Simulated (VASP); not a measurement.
# TePb (Fm-3m) in VASP: G0W0 quasiparticle levels with PBE

Aim: the G0W0 quasiparticle levels of TePb with PBE.

Everything below comes from runs of VASP 6.6.1. Logs are shortened: lines on timing, memory, paths and dates and some standing lists are left out, and cuts for length are marked.

### 1 The cell of the first run

Symmetry: Fm-3m, No. 225, cubic system. Conventional cell: a = 6.536 Å, b = 6.536 Å, c = 6.536 Å, α = 90.00°, β = 90.00°, γ = 90.00°. Within 4.3 Å of Pb (site symmetry m-3m) lie 6 Te at 3.27 Å. Te (site symmetry m-3m) has 6 Pb at 3.27 Å within 4.3 Å.

### 2 G0W0 quasiparticle levels, PBE

POSCAR

```
TePb
1.0
    0.0000000000      3.2678368466      3.2678368466
    3.2678368466      0.0000000000      3.2678368466
    3.2678368466      3.2678368466      0.0000000000
Pb Te
1 1
Direct
    0.0000000000      0.0000000000      0.0000000000
    0.5000000000      0.5000000000      0.5000000000
```

INCAR.step1

```
SYSTEM = TePb
ALGO = Normal
EDIFF = 1E-8
ENCUT = 500
GGA = PE
ISMEAR = 0
LASPH = .TRUE.
LCHARG = .FALSE.
LREAL = .FALSE.
LWAVE = .TRUE.
NELM = 100
PREC = Accurate
SIGMA = 0.01
```

INCAR.step2

```
SYSTEM = TePb
ALGO = Exact
EDIFF = 1E-8
ENCUT = 500
GGA = PE
ISMEAR = 0
ISTART = 1
LASPH = .TRUE.
LCHARG = .FALSE.
LOPTICS = .TRUE.
LREAL = .FALSE.
LWAVE = .TRUE.
NBANDS = 124
NELM = 1
PREC = Accurate
SIGMA = 0.01
```

INCAR.step3

```
SYSTEM = TePb
ALGO = EVGW0
EDIFF = 1E-8
ENCUT = 500
ENCUTGW = 80.0
GGA = PE
ISMEAR = 0
ISTART = 1
LASPH = .TRUE.
LCHARG = .FALSE.
LREAL = .FALSE.
LWAVE = .FALSE.
NBANDS = 124
NBANDSGW = 19
NELMGW = 1
NOMEGA = 48
PREC = Accurate
PRECFOCK = Fast
SIGMA = 0.01
```

KPOINTS

```
k-points
0
G
  4 4 4
  0 0 0
```

Potentials or basis: VASP PAW PBE potentials, release 64 (Pb_d_GW, Te_GW).

Launch:

```bash
$ cat potpaw_PBE.64/Pb_d_GW/POTCAR potpaw_PBE.64/Te_GW/POTCAR > POTCAR
$ cp INCAR.step1 INCAR
$ mpirun -np 1 vasp_std > vasp.out
$ cp INCAR.step2 INCAR
$ mpirun -np 1 vasp_std > vasp.out
$ cp INCAR.step3 INCAR
$ mpirun -np 1 vasp_std > vasp.out
```

OUTCAR:

```text
SYSTEM = TePb
   EDIFF = 1E-8
   ENCUT = 500
   ENCUTGW = 80.0
   GGA = PE
   ISMEAR = 0
   ISTART = 1
   LASPH = .TRUE.
   LREAL = .FALSE.
   NELMGW = 1
   PREC = Accurate
   PRECFOCK = Fast

 ion  position               nearest neighbor table
   1  0.000  0.000  0.000-   2 3.27   2 3.27   2 3.27   2 3.27   2 3.27   2 3.27
   2  0.500  0.500  0.500-   1 3.27   1 3.27   1 3.27   1 3.27   1 3.27   1 3.27

  LATTYP: Found a face centered cubic cell.
 ALAT       =     6.5356736932

  Lattice vectors:

 A1 = (   0.0000000000,   3.2678368466,   3.2678368466)
 A2 = (   3.2678368466,   0.0000000000,   3.2678368466)
 A3 = (   3.2678368466,   3.2678368466,   0.0000000000)

Analysis of symmetry for initial positions (statically):
=====================================================================
 Subroutine PRICEL returns:
 Original cell was already a primitive cell.

 Routine SETGRP: Setting up the symmetry group for a
 face centered cubic supercell.

 Subroutine GETGRP returns: Found 48 space group operations
 (whereof 48 operations were pure point group operations)
 out of a pool of 48 trial point group operations.

The static configuration has the point symmetry O_h .

Analysis of symmetry for dynamics (positions and initial velocities):
=====================================================================
 Subroutine PRICEL returns:
 Original cell was already a primitive cell.

 Routine SETGRP: Setting up the symmetry group for a
 face centered cubic supercell.

 Subroutine GETGRP returns: Found 48 space group operations
 (whereof 48 operations were pure point group operations)
 out of a pool of 48 trial point group operations.

The dynamic configuration has the point symmetry O_h .

 Subroutine INISYM returns: Found 48 space group operations
 (whereof 48 operations are pure point group operations),
 and found     1 'primitive' translations

----------------------------------------------------------------------------------------

                                     Primitive cell

  volume of cell :      69.7929

  direct lattice vectors                    reciprocal lattice vectors
     0.000000000  3.267836847  3.267836847    -0.153006415  0.153006415  0.153006415
     3.267836847  0.000000000  3.267836847     0.153006415 -0.153006415  0.153006415
     3.267836847  3.267836847  0.000000000     0.153006415  0.153006415 -0.153006415

  length of vectors
     4.621419188  4.621419188  4.621419188     0.265014884  0.265014884  0.265014884

  position of ions in fractional coordinates (direct lattice)
     0.000000000  0.000000000  0.000000000
     0.500000000  0.500000000  0.500000000

  ion indices of the primitive-cell ions
   primitive index   ion index
                 1           1
                 2           2

----------------------------------------------------------------------------------------

 KPOINTS: k-points

Automatic generation of k-mesh.
 Grid dimensions read from file:
 generate k-points for:    4    4    4

 Generating k-lattice:

  Cartesian coordinates                     Fractional coordinates (reciprocal lattice)
    -0.038251604  0.038251604  0.038251604     0.250000000  0.000000000  0.000000000
     0.038251604 -0.038251604  0.038251604     0.000000000  0.250000000  0.000000000
     0.038251604  0.038251604 -0.038251604     0.000000000  0.000000000  0.250000000

  Length of vectors
     0.066253721  0.066253721  0.066253721

  Shift w.r.t. Gamma in fractional coordinates (k-lattice)
     0.000000000  0.000000000  0.000000000

 Subroutine IBZKPT returns following result:
 ===========================================

 Found      8 irreducible k-points:

 Following reciprocal coordinates:
            Coordinates               Weight
  0.000000  0.000000  0.000000      1.000000
  0.250000  0.000000  0.000000      8.000000
  0.500000  0.000000  0.000000      4.000000
  0.250000  0.250000  0.000000      6.000000
  0.500000  0.250000  0.000000     24.000000
 -0.250000  0.250000  0.000000     12.000000
  0.500000  0.500000  0.000000      3.000000
 -0.250000  0.500000  0.250000      6.000000
   k-points           NKPTS =      8   k-points in BZ     NKDIM =     64   number of bands    NBANDS=    124
   number of dos      NEDOS =    301   number of ions     NIONS =      2
   total plane-waves  NPLWV =  46656
   dimension x,y,z NGX =    36 NGY =   36 NGZ =   36
   dimension x,y,z NGXF=    72 NGYF=   72 NGZF=   72
   ions per type =               1   1
   NGX,Y,Z   is equivalent  to a cutoff of  12.95, 12.95, 12.95 a.u.
   NGXF,Y,Z  is equivalent  to a cutoff of  25.90, 25.90, 25.90 a.u.
 SYSTEM =  TePb
   PREC   = accura    normal or accurate (medium, high low for compatibility)
   ISTART =      1    job   : 0-new  1-cont  2-samecut
   ICHARG =      0    charge: 1-file 2-atom 10-const
   ISPIN  =      1    spin polarized calculation?
   LNONCOLLINEAR =      F non collinear calculations
   LSORBIT =      F    spin-orbit coupling
   LASPH  =      T    aspherical Exc in radial PAW
   ENCUT  =  500.0 eV  36.75 Ry    6.06 a.u.   8.43  8.43  8.43*2*pi/ulx,y,z
   NELM   =     60;   NELMIN=  2; NELMDL=  0     # of ELM steps
   EDIFF  = 0.1E-07   stopping-criterion for ELM
   LREAL  =      F    real-space projection
   EDIFFG = 0.1E-06   stopping-criterion for IOM
   NSW    =      0    number of steps for IOM
   IBRION =     -1    ionic relax: 0-MD 1-quasi-New 2-CG
   NFREE  =      0    steps in history (QN), initial steepest desc. (CG)
   ISIF   =      0    stress and relaxation
   ISYM   =      3    0-nonsym 1-usesym 2-fastsym
   POTIM  = 0.5000    time-step for ionic-motion
   TEBEG  =    0.0;   TEEND  =   0.0 temperature during run
   PSTRESS=    0.0 pullay stress
   NELECT =      22.0000    total number of electrons
   NUPDOWN=      -1.0000    fix difference up-down
   EMIN   =  10.00;   EMAX   =-10.00  energy-range for DOS
   EFERMI =   0.00;   METHOD = LEGACY
   ISMEAR =     0;   SIGMA  =   0.01  broadening in eV -4-tet -1-fermi 0-gaus
   EFERMI_NEDOS =   21; number of points for ismear=-14 and -15
   IALGO  =     38    algorithm
   IMIX   =      4    mixing-type and parameters
     AMIX     =   0.40;   BMIX     =  1.00
     AMIX_MAG =   1.60;   BMIX_MAG =  1.00
  volume/ion in A,a.u.               =      34.90       235.49
  Fermi-wavevector in a.u.,A,eV,Ry     =   1.114154  2.105446 16.889455  1.241340
  Thomas-Fermi vector in A             =   2.250746
   LORBIT       =      0    0 simple, 1 ext, 2 COOP (PROOUT), +10 PAW based schemes
   GGA     = PE    functional components
   LHFCALC =     T    Hartree Fock is set to
   PRECFOCK=fast      Normal, Fast or Accurate (Low or Medium for compatibility)
   ENCUT4O =  -1.0   cutoff for four orbital integrals eV
   NKREDX  =     1    reduce k-point grid by
   NKREDY  =     1    reduce k-point grid by
   NKREDZ  =     1    reduce k-point grid by
   AEXX    =    1.0000 exact exchange contribution
   HFSCREEN=    0.0000 screening length (either q_TF or 0.3 A-1)
   HFSCREENC=   0.0000 screening length for correlation (either q_TF or 0.3 A-1)
   ENCUTFOCK=  -1.0 apply spherical cutoff to Coloumb kernel
   IVDW    =     0    specifies the selected vdW correction
   LEPSILON=     F    determine dielectric tensor
   LRPA    =     F    only Hartree local field effects (RPA)
   LRPAFORCE           =     F    calculate RPA forces
   ENCUTGW             =  80.0    cutoff for response function in eV
   ENCUTGWSOFT         =  64.0    soft cutoff for Coulomb kernel in GW response function in eV
   ENCUTLF             =  -1.0    cutoff for local field effects
   NELMGW              =     1    number of iterations in solving QP/BSE equation
   NELMHF              =     1    number of iterations in the inner HF iteration
   NKREDLFX            =     1    NKREDLFY  =   1   NKREDLFZ  =   1
 non-spin polarized calculation
 Gauss-broadening in eV      SIGMA  =   0.01
  energy-cutoff  :      500.00
  volume of cell :       69.79
 maximum number of plane-waves:      1807
 NGX is ok and might be reduce to    36
  NGX = 18; NGY = 18; NGZ = 18
   NGX = 17   NGY = 17   NGZ = 17
 maximum number of plane-waves:       125
 NGX is ok and might be reduce to    14

 QP shifts <psi_nk| G(iteration)W_0 |psi_nk>: iteration 1
 for sc-GW calculations column KS-energies equals QP-energies in previous step
 and V_xc(KS)=  KS-energies - (<T + V_ion + V_H > + <T+V_H+V_ion>^1  + <V_x>^1)

 k-point   1 :       0.0000    0.0000    0.0000
  band No.  KS-energies  QP-energies   sigma(KS)   V_xc(KS)     V^pw_x(r,r')   Z            occupation Imag(sigma)

      1    -135.6811    -162.7033     -29.2108       5.4452     -36.1584       0.7797       2.0000       1.2877
      2     -12.9752     -21.5509     -20.6452      -9.8758     -25.3081       0.7963       2.0000       1.2023
      3     -12.9752     -21.5509     -20.6452      -9.8758     -25.3081       0.7963       2.0000       1.2023
      4     -12.9683     -21.5778     -20.6220      -9.8469     -25.2399       0.7990       2.0000       1.1811
      5     -12.9683     -21.5778     -20.6220      -9.8469     -25.2399       0.7990       2.0000       1.1811
      6     -12.9683     -21.5778     -20.6220      -9.8469     -25.2399       0.7990       2.0000       1.1811
[... 11 lines left out ...]
     18      11.1172      11.5248      -7.3905      -7.8725      -3.4554       0.8456       0.0000      -0.8657
     19      11.1352      11.5174      -5.8571      -6.3120      -1.7422       0.8400       0.0000      -0.9027

 k-point   2 :       0.2500    0.0000    0.0000
  band No.  KS-energies  QP-energies   sigma(KS)   V_xc(KS)     V^pw_x(r,r')   Z            occupation Imag(sigma)

      1    -135.6810    -162.7027     -29.2107       5.4460     -36.1583       0.7797       2.0000       1.2876
      2     -12.9813     -21.5679     -20.6361      -9.8731     -25.2987       0.7978       2.0000       1.2076
      3     -12.9813     -21.5679     -20.6361      -9.8731     -25.2987       0.7978       2.0000       1.2076
      4     -12.9670     -21.5719     -20.6232      -9.8468     -25.2414       0.7985       2.0000       1.1819
      5     -12.9610     -21.5603     -20.6363      -9.8519     -25.2569       0.7974       2.0000       1.1808
      6     -12.9610     -21.5603     -20.6363      -9.8519     -25.2569       0.7974       2.0000       1.1808
[... 11 lines left out ...]
     18      13.8010      14.4170      -7.4366      -8.1591      -3.1458       0.8525       0.0000      -1.1599
     19      14.2933      14.9420      -8.3119      -9.0773      -3.8852       0.8475       0.0000      -1.1924

 k-point   3 :       0.5000    0.0000    0.0000
  band No.  KS-energies  QP-energies   sigma(KS)   V_xc(KS)     V^pw_x(r,r')   Z            occupation Imag(sigma)

      1    -135.6810    -162.6638     -29.2104       5.4465     -36.1581       0.7786       2.0000       1.2876
      2     -12.9881     -21.5809     -20.6275      -9.8716     -25.2920       0.7989       2.0000       1.2141
      3     -12.9881     -21.5809     -20.6275      -9.8716     -25.2920       0.7989       2.0000       1.2141
      4     -12.9660     -21.5702     -20.6227      -9.8466     -25.2414       0.7985       2.0000       1.1831
      5     -12.9530     -21.5471     -20.6495      -9.8558     -25.2707       0.7962       2.0000       1.1797
      6     -12.9530     -21.5471     -20.6495      -9.8558     -25.2707       0.7962       2.0000       1.1797
[... 11 lines left out ...]
     18      12.9997      13.7158      -7.6716      -8.5252      -3.4197       0.8389       0.0000      -1.0045
     19      14.1508      14.6197      -7.3589      -7.9151      -2.8745       0.8431       0.0000      -1.1617

 k-point   4 :       0.2500    0.2500    0.0000
  band No.  KS-energies  QP-energies   sigma(KS)   V_xc(KS)     V^pw_x(r,r')   Z            occupation Imag(sigma)
[... 64 lines left out ...]
     18      13.0541      13.6441      -7.7674      -8.4687      -3.5208       0.8413       0.0000      -1.0146
     19      14.4795      15.1774      -7.7459      -8.5735      -3.2777       0.8433       0.0000      -1.1793

 k-point   7 :       0.5000    0.5000    0.0000
  band No.  KS-energies  QP-energies   sigma(KS)   V_xc(KS)     V^pw_x(r,r')   Z            occupation Imag(sigma)

      1    -135.6809    -162.6658     -29.2102       5.4468     -36.1578       0.7786       2.0000       1.2876
      2     -13.0275     -21.5482     -20.5206      -9.8801     -25.2246       0.8008       2.0000       1.2548
      3     -12.9768     -21.5784     -20.6046      -9.8425     -25.2242       0.7992       2.0000       1.1845
      4     -12.9654     -21.5491     -20.6597      -9.8788     -25.3218       0.7962       2.0000       1.2012
      5     -12.9456     -21.5406     -20.6563      -9.8547     -25.2726       0.7957       2.0000       1.1766
      6     -12.9456     -21.5406     -20.6563      -9.8547     -25.2726       0.7957       2.0000       1.1766
[... 11 lines left out ...]
     18      14.6256      15.2877      -7.3793      -8.1599      -2.9787       0.8482       0.0000      -1.1707
     19      15.2456      16.0813      -6.8936      -7.8894      -2.2691       0.8393       0.0000      -1.1429

 k-point   8 :      -0.2500    0.5000    0.2500
  band No.  KS-energies  QP-energies   sigma(KS)   V_xc(KS)     V^pw_x(r,r')   Z            occupation Imag(sigma)

      1    -135.6810    -162.6884     -29.2103       5.4465     -36.1580       0.7793       2.0000       1.2876
      2     -13.0120     -21.5565     -20.5553      -9.8798     -25.2489       0.8004       2.0000       1.2411
      3     -12.9764     -21.5661     -20.6473      -9.8777     -25.3140       0.7976       2.0000       1.2104
      4     -12.9617     -21.5649     -20.6299      -9.8485     -25.2477       0.7980       2.0000       1.1804
      5     -12.9617     -21.5649     -20.6299      -9.8485     -25.2477       0.7980       2.0000       1.1804
      6     -12.9456     -21.5402     -20.6565      -9.8547     -25.2728       0.7957       2.0000       1.1765
[... 11 lines left out ...]
     18      14.7176      15.4508      -8.1195      -8.9868      -3.7211       0.8454       0.0000      -1.1456
     19      15.4472      16.3533      -7.5931      -8.6628      -3.0575       0.8471       0.0000      -1.2308
```

Wall time 4.6 min (1 thread of AMD EPYC 9R45 (Zen 5), shared host); peak memory 0.89 GiB.

What came out:

* Quasiparticle gap: 1.72 eV
* Least direct quasiparticle gap: 1.72 eV
* Band gap of the starting levels on the mesh: 0.80 eV
* Least direct gap of the starting levels on the mesh: 0.80 eV

Caveat: the k points lie up to 0.42 Å⁻¹ apart; screening cutoff and mesh are small and nothing is extrapolated, so the quasiparticle values aren't converged; spin-orbit coupling is left out, which moves the levels of the heavy elements.

A closer look at the VASP input:

There is a warning in the output of the VASP run above:

```
Automatic setting of frequency mesh for GW failed. Frequency mesh
properly not suitable for determining QP energies. Consider
increasing number of kpoints.
```

The frequency grid, with NOMEGA = 48 and OMEGAMAX left to VASP, is too coarse for a Kohn–Sham gap of 0.80 eV. The warning speaks of k-points, but it appears when OMEGAMAX/NOMEGA is more than about half the Kohn–Sham gap, and a denser frequency grid ends it on the same k mesh.

The run was repeated with these lines in the INCAR, all else as before:

```
NOMEGA = 96
OMEGAMAX = 30
```

The warning no longer appears. A third run, with NOMEGA = 192, tests whether that is enough.

|  | first run | second run | third run |
| --- | --- | --- | --- |
| quasiparticle gap (eV) | 1.72 | 1.08 | 1.06 |

The coarse grid made the gap 0.64 eV wider than the second run's. Refining further moves it by only 0.02 eV, so about 1.06 eV is the value to keep from these settings. The k mesh, the bands and the response cutoff are unchanged, so this says nothing about their convergence.

All runs used VASP 6.6.1, the later ones in a build with local bug fixes that don't change this comparison. The second took 200 s on one core of an Intel Xeon 6975P-C, on a shared host.
